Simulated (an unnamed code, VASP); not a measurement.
# Cross-check of ZnH2O2 between VASP and the unnamed code, part 2 of 2

One calculation is typed for both programs; each brings its own data sets. How far apart do they land? Of the first pair: The structure shown is the start of the unnamed-code relaxation below; VASP solves that cell, so the two are compared at the walk's first step.

VASP 6.6.1 and the unnamed code.

So far: Set-up; the unnamed code: relaxation, PBE; VASP: single point, PBE, start cell, pair 1.

### Step 3. VASP: single point, PBE, start cell, pair 1 (continued)

Level of this step: PBE; plane waves and PAW (Zn, O, H) (VASP).

Numbers of over 12 decimals in the logs are rounded to 6 here.

From OUTCAR (step 3):

```text
ion  position               nearest neighbor table
   1  0.317  0.328  0.319-   3 2.17   2 2.17   2 2.22   3 2.22   3 2.25   2 2.25
   2  0.000  0.000  0.352-   4 0.93   1 2.17   1 2.22   1 2.25
   3  0.646  0.646  0.285-   5 0.93   1 2.17   1 2.22   1 2.25
   4  0.091  0.911  0.380-   2 0.93
   5  0.735  0.555  0.257-   3 0.93

  LATTYP: Found a base centered orthorhombic cell.
 ALAT       =     3.3311041055
 B/A-ratio  =     1.7628503359
 C/A-ratio  =     9.4738753280

 Subroutine GETGRP returns: Found  2 space group operations
 (whereof  1 operations were pure point group operations)

The static configuration has the point symmetry C_1 .
 The point group associated with its full space group is C_2 .

 Found     25 irreducible k-points:

   k-points           NKPTS =     25   k-points in BZ     NKDIM =     25   number of bands    NBANDS=     19

   dimension x,y,z NGX =    28 NGY =   28 NGZ =  240
   dimension x,y,z NGXF=    56 NGYF=   56 NGZF=  480

   ENCUT  =  520.0 eV  38.22 Ry    6.18 a.u.   6.28  6.28 58.68*2*pi/ulx,y,z

   NELECT =      26.0000    total number of electrons

 k-points in reciprocal lattice and weights: Automatic mesh
   0.00000000  0.00000000  0.00000000       0.012
   0.11111111  0.00000000  0.00000000       0.049
   0.22222222  0.00000000  0.00000000       0.049
   0.33333333  0.00000000  0.00000000       0.049
   0.44444444  0.00000000  0.00000000       0.049
   0.11111111  0.11111111  0.00000000       0.025
   0.22222222  0.11111111  0.00000000       0.049
   0.33333333  0.11111111  0.00000000       0.049
   0.44444444  0.11111111  0.00000000       0.049
[...]
0.44444444  0.44444444  0.00000000       0.025
  -0.44444444  0.44444444  0.00000000       0.025

 dipolmoment           0.000000      0.000000     -0.000000 electrons x Angstroem

 average (electrostatic) potential at core
       1 -40.5161       2 -77.9898       3 -77.9898       4 -43.0968       5 -43.0968

 E-fermi :  -2.7563

 k-point     1 :       0.0000    0.0000    0.0000
  band No.  band energies     occupation
    ...
      9      -7.6962      2.00000
     10      -4.9461      2.00000
     11      -4.8248      2.00000
     12      -4.2286      2.00000
     13      -4.0960      2.00000
     14      -1.4166      0.00000
     15      -0.3147      0.00000
     16       0.5369      0.00000
     17       0.7795      0.00000
     18       0.7944      0.00000
    ...

 k-point     2 :       0.1111    0.0000    0.0000
  band No.  band energies     occupation
    ...
      9      -7.7102      2.00000
     10      -5.2493      2.00000
     11      -4.9772      2.00000
     12      -4.4432      2.00000
     13      -4.1283      2.00000
     14      -0.9842      0.00000
     15      -0.0807      0.00000
     16       0.7633      0.00000
     17       1.0069      0.00000
     18       1.0192      0.00000
    ...

 k-point     3 :       0.2222    0.0000    0.0000
  band No.  band energies     occupation
    ...
      9      -7.5829      2.00000
     10      -5.8972      2.00000
     11      -5.2320      2.00000
     12      -4.9884      2.00000
     13      -4.1432      2.00000
     14      -0.0186      0.00000
     15       0.5495      0.00000
     16       1.4292      0.00000
     17       1.6520      0.00000
     18       1.6842      0.00000
    ...

  Total       -2.6471383     -2.1164439      3.2874206     -0.4438779      0.0107772      0.0189991
  in kB      -13.7407200    -10.9860007     17.0642862     -2.3040739      0.0559422      0.0986203
  external PRESSURE =      -2.5541448 kB  Pullay stress =       0.0000000 kB

  energy-cutoff  :      520.00
  volume of cell :      308.66
      direct lattice vectors                 reciprocal lattice vectors
     3.375627000  0.000000000  0.000000000     0.296241261 -0.177091131  0.000000000
     1.732043000  2.897393000  0.000000000     0.000000000  0.345137853  0.000000000
     0.000000000  0.000000000 31.558465000     0.000000000  0.000000000  0.031687219

 POSITION                                       TOTAL-FORCE (eV/Angst)
 -----------------------------------------------------------------------------------
      1.63993      0.95105     10.06031        -0.036267      0.063934      0.000000
      0.00000      0.00000     11.12343        -0.313016      0.516657     -3.020685
      3.29770      1.87066      8.99719        -0.282852      0.533768      3.020685
      1.88409      2.63835     11.99993         0.329139     -0.549765      2.522861
      3.44203      1.60724      8.12069         0.302996     -0.564595     -2.522861
 -----------------------------------------------------------------------------------
    total drift:                                0.000713     -0.000746     -0.000064

  FREE ENERGIE OF THE ION-ELECTRON SYSTEM (eV)
  ---------------------------------------------------
  free  energy   TOTEN  =       -23.0472709078 eV

  energy  without entropy=      -23.0472709078  energy(sigma->0) =      -23.04727091

 vacuum level on the upper side and lower side of the slab         0.591         0.591

 total charge
# of ion       s       p       d       tot
------------------------------------------
    1        0.350   0.302   9.873  10.525
    2        1.558   3.552   0.000   5.110
    3        1.558   3.552   0.000   5.110
    4        0.681   0.161   0.000   0.842
    5        0.681   0.161   0.000   0.842
--------------------------------------------------
tot          4.827   7.728   9.873  22.429

[... 3 further parts left out ...]
```

The gap is read on the k-mesh alone, so it is an upper bound where the band edges lie off the mesh.

### Step 4. Side by side

Known differences besides the potentials themselves: the unnamed code cuts the interaction across the vacuum, VASP repeats the sheet with a dipole correction (LDIPOL); the cutoff is 420 eV in the unnamed code and 520 eV in VASP. Total energies have different zeros and are not compared.

Forces (eV/Å; atoms numbered as in POSCAR):

```tsv
atom	unnamed code x, y, z	VASP x, y, z
Zn1	-0.045, 0.079, 0.000	-0.036, 0.064, 0.000
O2	-0.272, 0.450, -2.844	-0.313, 0.517, -3.021
O3	-0.247, 0.464, 2.844	-0.283, 0.534, 3.021
H4	0.294, -0.489, 2.309	0.329, -0.550, 2.523
H5	0.269, -0.504, -2.309	0.303, -0.565, -2.523
```

The forces differ by 108 meV/Å r.m.s., which is 7.4 % of the r.m.s. force of 1.473 eV/Å (both taken over all components). Where the cell holds vacuum, a pressure given here is an average over it and none of the material.

### Step 5. The unnamed code: relaxation, PBE

This run makes the geometry at which the two programs are then compared.

The structure compared here is the end of the unnamed-code relaxation.

This is the run of step 2 again, met here at its other cell.

### Step 6. VASP: single point, PBE, relaxed cell, pair 2

The same cell, functional, mesh and smearing now go to VASP, with its own data sets.

The input, INCAR:

```
SYSTEM = ZnH2O2
PREC = Accurate
ENCUT = 520
EDIFF = 1E-06
NELM = 120
ISMEAR = -1
SIGMA = 0.05
LREAL = .FALSE.
ALGO = Normal
GGA = PE
NBANDS = 19
LORBIT = 11
LWAVE = .FALSE.
LCHARG = .FALSE.
ISIF = 2
LDIPOL = .TRUE.
IDIPOL = 3
DIPOL = 0.5 0.5 0.319
LVHAR = .TRUE.
LASPH = .TRUE.
GGA_COMPAT = .FALSE.
EFERMI = MIDGAP
NELMDL = -8
KPAR = 2
```

The input, POSCAR:

```
ZnH2O2
1.0
    3.2377604802     -0.0248922568      0.0000000000
    1.6399375588      2.7918304666      0.0000000000
    0.0000000000      0.0000000000     31.5584653347
Zn O H
1 2 2
Direct
    0.3577933323      0.2878436197      0.3187832180
    0.0244717126      0.9545120947      0.3513485548
    0.6911248573      0.6211652394      0.2862178812
    0.0245269761      0.9545639503      0.3819943380
    0.6910730017      0.6211099759      0.2555720981
```

The input, KPOINTS:

```
Automatic mesh
0
Gamma
9 9 1
0 0 0
```

PAW data sets: Zn, O and H (PBE family, release 64).

Launch:

```bash
mpirun -np 2 vasp_std
```

What it wrote:

```text
[... set-up lines as in an earlier step ...]
 entering main loop
       N       E                     dE             d eps       ncg     rms          rms(c)
DAV:   1     0.212173405954E+03    0.21217E+03   -0.10052E+04   958   0.104E+03
DAV:   2     0.726275925739E+01   -0.20491E+03   -0.19369E+03  1357   0.245E+02
DAV:   3    -0.261495123033E+02   -0.33412E+02   -0.33302E+02  1110   0.116E+02
DAV:   4    -0.270686288992E+02   -0.91912E+00   -0.91751E+00  1291   0.226E+01
[...]
DAV:  24    -0.233341751819E+02   -0.87152E-05   -0.56014E-07   937   0.543E-03    0.409E-04
DAV:  25    -0.233341821402E+02   -0.69582E-05   -0.25860E-07   843   0.464E-03    0.326E-04
DAV:  26    -0.233341831024E+02   -0.96224E-06   -0.22971E-08   968   0.162E-03
   1 F= -.23334183E+02 E0= -.23334183E+02  d E =-.441301E-10
```

From OUTCAR (step 6):

```text
  Total        0.0257901      0.0236962      0.2657865      0.0017513     -0.0001709     -0.0003014
  in kB        0.1441970      0.1324900      1.4860620      0.0097919     -0.0009558     -0.0016850
  external PRESSURE =       0.5875830 kB  Pullay stress =       0.0000000 kB

 POSITION                                       TOTAL-FORCE (eV/Angst)
 -----------------------------------------------------------------------------------
      1.63049      0.79470     10.06031        -0.000149      0.000262      0.000000
      1.64457      2.66423     11.08802        -0.000216      0.000172     -0.077841
      3.25637      1.71698      9.03260        -0.000037      0.000274      0.077841
      1.64484      2.66437     12.05516         0.000170     -0.000372      0.126009
      3.25611      1.71683      8.06546         0.000232     -0.000337     -0.126009
 -----------------------------------------------------------------------------------
    total drift:                               -0.000863      0.001522     -0.000031

  FREE ENERGIE OF THE ION-ELECTRON SYSTEM (eV)
  ---------------------------------------------------
  free  energy   TOTEN  =       -23.3341831024 eV

  energy  without entropy=      -23.3341831024  energy(sigma->0) =      -23.33418310

[... 1 part as in an earlier step ...]

[... 2 further parts left out ...]
[key lines of the parts left out:]
E-fermi :  -2.2202
```

### Step 7. Comparison

Both answers:

```tsv
quantity	unnamed code	VASP	difference
gap on the k mesh (eV)	2.367	2.329	+0.038
```

Forces (eV/Å; atoms numbered as in POSCAR):

```tsv
atom	unnamed code x, y, z	VASP x, y, z
Zn1	0.000, 0.000, 0.000	0.000, 0.000, 0.000
O2	0.000, 0.000, 0.000	0.000, 0.000, -0.078
O3	0.000, 0.000, 0.000	0.000, 0.000, 0.078
H4	0.000, 0.000, 0.000	0.000, 0.000, 0.126
H5	0.000, 0.000, 0.000	0.000, 0.000, -0.126
```

The forces differ by 54 meV/Å r.m.s., where the r.m.s. force is 0.000 eV/Å in the unnamed code and 0.054 eV/Å in VASP: the atoms lie near their places of rest in the unnamed code, so a percentage would say little (all taken over all components). A gap on the mesh is an upper bound, since the band edges may lie between its points. Where the cell holds vacuum, a pressure given here is an average over it and none of the material.

### Step 8. Results

* r.m.s. force difference (single point, PBE, start cell, pair 1): 7.4 % of the r.m.s. force
* r.m.s. force difference (single point, PBE, relaxed cell, pair 2): 54 meV/Å

In words: The r.m.s. force difference is 54 meV/Å (single point, PBE, relaxed cell, pair 2), beyond the 12 meV/Å picked in this series as the mark of a large difference. What causes the difference of the single point, PBE, start cell, pair 1 pair stays open here. What causes the difference of the single point, PBE, relaxed cell, pair 2 pair stays open here. 1 further pair of this series is not shown here. Such differences can come from data sets, numerical settings and the points named under the comparisons, not from the functional's error against experiment.

[Lines on the potential files, build, host, timing and source positions are cut from VASP's logs without a mark.]

[Logs are printed without paths, hosts, clocks, repeated set-up lines and the standing remarks that a program may print on its own settings, such as how far it seeks lower states.]

[Hosts, paths, dates, database ids (printed as entryN), source tags and the programs' standing remarks are cut or masked in the printed files.]

[VASP runs that did not converge can be left out without a line of their own.]
